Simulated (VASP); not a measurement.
Crystal: MgO.

```xyz
2
Lattice="2.0692 2.0692 0.0000 -2.0692 2.0692 0.0000 0.0000 2.0692 2.0858" Properties=species:S:1:pos:R:3 pbc="T T T"
Mg    0.0000    0.0000    0.0000
O     0.0000    2.0692    0.0000
```

This cell differs from its parent crystal: in-plane strain -0.005.

Base run:

```yaml
Program: VASP 6.6.1
Functional: LDA
Potentials_or_basis: VASP PAW LDA potentials, release 64 (Mg, O)
Cutoff: 520 eV
k_mesh: 10 × 10 × 10
Occupations: gaussian, width 0.01 eV
Spin: no spin polarisation
```

Its results: band gap on the k mesh 5.10 eV, direct; pressure -0.4 GPa.

Question: The run is repeated on the same cell with these changes: potentials or basis from VASP PAW LDA potentials, release 64 (Mg, O) to VASP PAW LDA potentials, release 64 (Mg_sv, O); cutoff from 520 eV to 600 eV; further incar settings from ALGO = Normal; EDIFF = 1e-06; NBANDS = 11 to ALGO = Normal; EDIFF = 1e-06; NBANDS = 15; valence electrons from 8 to 16. What comes out?

Answer: Band gap on the k mesh 5.12 eV, direct; pressure 1.7 GPa.

Caveats: the cutoff is under 1.25 times the usual one of these potentials, so pressure, stress and relaxed cells hold a basis-set (Pulay) error (some runs).


Checking the settings:

A setting needs another look in one of the VASP runs behind these results (MgO, LDA, 10×10×10 mesh, Mg_sv). ENCUT = 600 eV leaves little margin over the default cutoff (ENMAX) of the Mg_sv potential. An incomplete basis shows most in the stress, where it acts as a false pressure (Pulay stress), and so also in a relaxed cell. The usual choice for stresses is about 1.3 times the largest ENMAX.

So the calculation was run again with this line in the INCAR, and nothing else changed:

```
ENCUT = 650
```

|  | first run | second run |
| --- | --- | --- |
| pressure (GPa) | 1.66 | 1.27 |
| gap on the k mesh (eV) | 5.12 | 5.12 |

With the change the pressure falls by 0.39 GPa. As far as this setting goes, the second run's values are the better ones. The other settings and the input cell are as before, and weren't tested.

Both runs used VASP 6.6.1, the later one in a build with local bug fixes that don't change this comparison. The second took 16 s on one core of an Intel Xeon Platinum 8259CL, on a shared host.

Command line of the runs: `mpirun -np 1 vasp_std > vasp.out`
